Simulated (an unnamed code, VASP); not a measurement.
# Cross-check of MoSeS between VASP and the unnamed code

Wanted: the spread between two codes on one cell, functional and k mesh. The cell is taken from a series of runs on this material, whose earlier steps may have relaxed, scaled, displaced or heated it; both programs get it as it stands. Other levels of theory on this material are compared in a session of their own.

Program: the unnamed code. Level of theory: plane waves, with VASP 6.6.1 beside it; PBEsol. Results are calculated unless marked as measured.

## (1) Starting point

The cell holds 3 atoms: 1 Mo, 1 S and 1 Se. Its edges and angles: a = 3.107 Å, b = 3.107 Å, c = 30.400 Å, α = 90.0°, β = 90.0°, γ = 120.0°. Vacuum lies along c.

## (2) the unnamed code: zone-centre phonons, PBEsol

The unnamed code runs on its PAW soft_1 files.

Second derivatives magnify differences that forces hide, and they need a tight electronic threshold.

Contents of input.yaml:

```yaml
crystal:
  lattice:
    - [3.1070149425, 0.0, 0.0]
    - [-1.5535074712, 2.6907538701, 0.0]
    - [0.0, 0.0, 30.4]
  atoms:
    - { symbol: Mo, position: [0.3333333333, 0.6666666667, 0.329779409] }
    - { symbol: S, position: [0.6666666667, 0.3333333333, 0.3810608057] }
    - { symbol: Se, position: [0.6666666667, 0.3333333333, 0.272712417] }
  periodic: [true, true, false]
kpoints:
  mp_grid: { grid: [12, 12, 1] }
hamiltonian:
  xc: pbesol
  pseudopotentials: { kind: paw, paw: { folder: soft_1 }, xc_functional: pbe }
scf:
  occupations: { method: fixed }
output:
  eigenvalues: true
phonons:
  method: dfpt
```

Launch:

```sh
dft run input.yaml --threads 4 --pin off --max-ram 16384MiB --backend cpu --events-out ev --progress --plain --runs-dir out
```

Numbers of over 12 decimals in the logs are rounded to 6 here.

The program printed:

```text
Engine: dft, aarch64-unknown-linux-gnu
Pseudopotentials: kind: paw
Pseudopotential: Mo, paw, valence charge 14, recommended cutoff 420 eV (normal), soft_1/Mo.paw
Pseudopotential: S, paw, valence charge 6, recommended cutoff 420 eV (normal), soft_1/S.paw
Pseudopotential: Se, paw, valence charge 16, recommended cutoff 420 eV (normal), soft_1/Se.paw
Functional definition: PBEsol
  exchange = pbesol_x
  correlation = pbesol_c
Crystal: 3 atoms, lattice volume = 254.150 Å³
Basis set: ecut = 420 eV, 4949 PW (Γ), exchange–correlation on 48×48×432 points (8 copies of the dense FFT grid, shifted against one another)
Bands: 22, of which v1, the nominal top of the filled ones, is band 18 counted from 1 (17 counted from 0)
Symmetry: 6 space group operations
k-points: 43 of 144 (irreducible under 2 space group operations, time reversal used)
Non-local potential: Mo, projectors of the file, l = 0: 3, l = 1: 2, l = 2: 2, l = 3: 1
Non-local potential: S, projectors of the file, l = 0: 2, l = 1: 2, l = 2: 1
Non-local potential: Se, projectors of the file, l = 0: 2, l = 1: 2, l = 2: 3, l = 3: 1
PAW form: soft (Blöchl's): semilocal exchange-correlation on the pseudo side does not see the compensation charge
PAW frozen core: Mo, regenerated for the run's functional, and the local potential with it (the file was generated under x = pbe(κ = 0.804, μ = 0.219515), c = pbe(β = 0.066725))
PAW frozen core: S, regenerated for the run's functional, and the local potential with it (the file was generated under x = pbe(κ = 0.804, μ = 0.219515), c = pbe(β = 0.066725))
PAW frozen core: Se, regenerated for the run's functional, and the local potential with it (the file was generated under x = pbe(κ = 0.804, μ = 0.219515), c = pbe(β = 0.066725))
PAW one-centre angular grid: Mo, 590 points (default); XC on 64 Gauss nodes
PAW one-centre angular grid: S, 110 points (default); XC on 64 Gauss nodes
PAW one-centre angular grid: Se, 590 points (default); XC on 64 Gauss nodes
Initial density: superposition of atomic densities (neutral atoms: chi_scale 0, normalization atom)
Initial wavefunctions: pseudopotential atomic-orbital guess
Functional: x = pbesol(κ = 0.804, μ = 0.123457), c = pbesol(β = 0.046)
SCF iter   1: F=—  HF=-11210.160461 eV  |F-HF|=—  |Δ(HF+E_count)|=         —  Δρ=3.49e-2  dr2=4.37e0  ethr=3.10e-3  ⟨swp⟩=7.1  Hψ=5524  notcnv=0  defer=71
preconditioner: auto → Resta (q_TF=auto, 1.970 Å⁻¹)  ε∞=2.2  [insulator: Δε(μ)=1.606 eV  Ē_g=8.902 eV  n_scr=18 (ndim 8)  ℏωp=9.9 eV  f_vac=0.760  ε∞_Penn≈2.2  vacuum switching on, ρ_ref=5.7e-3 e/Å³]
SCF iter   2: F=—  HF=-11209.567346 eV  |F-HF|=—  |Δ(HF+E_count)|=   5.93e-1  Δρ=2.17e-2  dr2=4.43e0  ethr=3.10e-3  ⟨swp⟩=4.9  Hψ=2965  notcnv=0  defer=76
SCF iter   3: F=—  HF=-11209.068369 eV  |F-HF|=—  |Δ(HF+E_count)|=   4.99e-1  Δρ=1.05e-2  dr2=3.69e-1  ethr=3.10e-3  ⟨swp⟩=4.6  Hψ=2130  notcnv=0  defer=79
SCF iter   4: F=—  HF=-11209.014389 eV  |F-HF|=—  |Δ(HF+E_count)|=   5.40e-2  Δρ=4.33e-3  dr2=1.50e-1  ethr=1.02e-3  ⟨swp⟩=3.7  Hψ=1838  notcnv=0  defer=85
SCF iter   5: F=—  HF=-11209.002429 eV  |F-HF|=—  |Δ(HF+E_count)|=   1.20e-2  Δρ=2.11e-3  dr2=3.10e-2  ethr=4.17e-4  ⟨swp⟩=3.2  Hψ=1447  notcnv=0  defer=86
SCF iter   6: F=—  HF=-11209.000681 eV  |F-HF|=—  |Δ(HF+E_count)|=   1.75e-3  Δρ=9.38e-4  dr2=4.56e-3  ethr=8.62e-5  ⟨swp⟩=2.4  Hψ=1354  notcnv=0  defer=86
SCF iter   7: F=—  HF=-11209.000687 eV  |F-HF|=—  |Δ(HF+E_count)|=   6.05e-6  Δρ=1.85e-4  dr2=7.24e-5  ethr=1.27e-5  ⟨swp⟩=3.6  Hψ=1944  notcnv=0  defer=86
SCF iter   8: F=—  HF=-11209.000774 eV  |F-HF|=—  |Δ(HF+E_count)|=   8.69e-5  Δρ=1.31e-4  dr2=1.34e-4  ethr=2.01e-7  ⟨swp⟩=3.5  Hψ=2282  notcnv=0  defer=85
SCF iter   9: F=—  HF=-11209.000759 eV  |F-HF|=—  |Δ(HF+E_count)|=   1.57e-5  Δρ=4.53e-5  dr2=2.48e-5  ethr=2.01e-7  ⟨swp⟩=3.5  Hψ=1978  notcnv=0  defer=83
SCF iter  10: F=—  HF=-11209.000753 eV  |F-HF|=—  |Δ(HF+E_count)|=   5.82e-6  Δρ=7.30e-6  dr2=1.18e-7  ethr=6.88e-8  ⟨swp⟩=2.3  Hψ=1306  notcnv=0  defer=82
SCF iter  11: F=—  HF=-11209.000837 eV  |F-HF|=—  |Δ(HF+E_count)|=   8.37e-5  Δρ=2.92e-6  dr2=4.50e-8  ethr=3.27e-10  ⟨swp⟩=5.0  Hψ=2766  notcnv=0  defer=81
SCF iter  12: F=—  HF=-11209.000837 eV  |F-HF|=—  |Δ(HF+E_count)|=   3.50e-9  Δρ=2.22e-6  dr2=4.23e-8  ethr=1.25e-10  ⟨swp⟩=3.6  Hψ=1928  notcnv=0  defer=76
SCF iter  13: F=—  HF=-11209.000837 eV  |F-HF|=—  |Δ(HF+E_count)|=   4.32e-9  Δρ=5.19e-7  dr2=2.17e-9  ethr=1.17e-10  ⟨swp⟩=2.6  Hψ=1155  notcnv=0  defer=75
SCF iter  14: F=-11209.000837 eV  HF=-11209.000837 eV  |F-HF|=6.73e-10  |Δ(HF+E_count)|=   1.44e-9  Δρ=1.30e-7  dr2=8.63e-11  ethr=1.00e-12  ⟨swp⟩=19.3  Hψ=11320  notcnv=0
SCF 1 converged in 14 iterations: F = -11209.000837 eV  dr2 = 8.63e-11
  greatest PAW one-centre occupation: 1.000 electrons in one spin orbital (limit 2), on the Se atom at site 2 (counted from 0), in its partial waves of l = 2
DFPT response loops at Γ: preconditioner auto → none (the input reference at scf.mixing.eps_inf says where Resta's filter doesn't serve); β = 0.50; Broyden in place of MSR1
SCF converged after 14 iterations
Free energy (F): -11209.000837 eV
Harris-Foulkes:  -11209.000837 eV  (|F-HF|=6.73e-10)
Internal energy: -11209.000837 eV  (E = F + TS)
E sigma→0 (E₀):  -11209.000837 eV
Fermi energy:    -5.558644 eV
--- Per-component energies (eV) ---
  E_band       = -1096.120971
  E_kinetic    = 643.391736
  E_local      = -89006.367442  (includes V_loc(G=0)·N_el)
  E_nonlocal   = -167.882011
  E_hartree    = 44094.542845
  E_xc         = -349.839348
  E_vxc        = -394.798415  (∫ρ·V_xc dr)
  E_paw        = -5832.839857  (= ΣΔE_a)
  E_vpaw       = -359.549161  (= ΣTr[D̂ρ^β])
  E_aug_tail   = -0.000317  (compensation charges beyond the density's cutoff)
  E_ewald      = 39408.713857
  E_core_change = 1.279701  (= ΣΔE_core)
  E_smearing   = -0.000000  (= −TS)
  E_closure    = 0.000000  (closes the sum)
  Σ components = -11209.000837   (vs F -11209.000837, Δ=0.00e0)
--- Band table (eV; the first three rows and the last of 43) ---
  k-point 0: bands = [... 14 lower, -7.8333, -6.4622, -6.4622, -6.0197, -2.3816, -2.3816, -1.9898, -1.9898]
  k-point 1: bands = [... 14 lower, -7.7388, -6.6195, -6.5270, -5.9852, -2.6044, -2.5083, -2.3303, -2.0341]
  k-point 2: bands = [... 14 lower, -7.5863, -6.8650, -6.7589, -6.0855, -3.3833, -2.7393, -2.6112, -1.7537]
  k-point 42: bands = [... 14 lower, -9.0322, -8.5864, -7.3771, -5.9732, -3.5045, -2.6495, -2.3701, -0.8167]
--- Phonons (Γ-DFPT): 6 representative perturbations + reference, on 43 of 144 k-points (Σ response iterations 29) ---
  k mesh reduced under 2 symmetry operations, with k and −k counted as one. Each operation leaves every solved perturbation unchanged. A smaller set is not used because it would not reduce the number of displacements times k-points to solve
  ASR residual: 1.489e-4 → 0.000e0 eV/Å²; symmetrization residual: 5.683e-6 eV/Å²
  ASR residual per site (eV/Å²): 4.31e-5 1.20e-4 1.49e-4
  Γ frequencies (cm⁻¹): 0.00 0.00 0.00 209.40 209.40 292.59 364.38 364.38 453.00
  non-analytic LO–TO correction: not included (Born effective charges unavailable; polar crystals: no LO–TO splitting at Γ)
```

Elapsed: 65 s, on 4 threads of Arm Neoverse V1, shared host; peak memory 1.2 GiB.

[end of part 1 of 2]

[Lines on the potential files, build, host, timing and source positions are cut from VASP's logs without a mark.]

[Logs are printed without paths, hosts, clocks, repeated set-up lines and the standing remarks that a program may print on its own settings, such as how far it seeks lower states.]

[Hosts, paths, dates, database ids (printed as entryN), source tags and the programs' standing remarks are cut or masked in the printed files.]

[VASP runs that did not converge can be left out without a line of their own.]
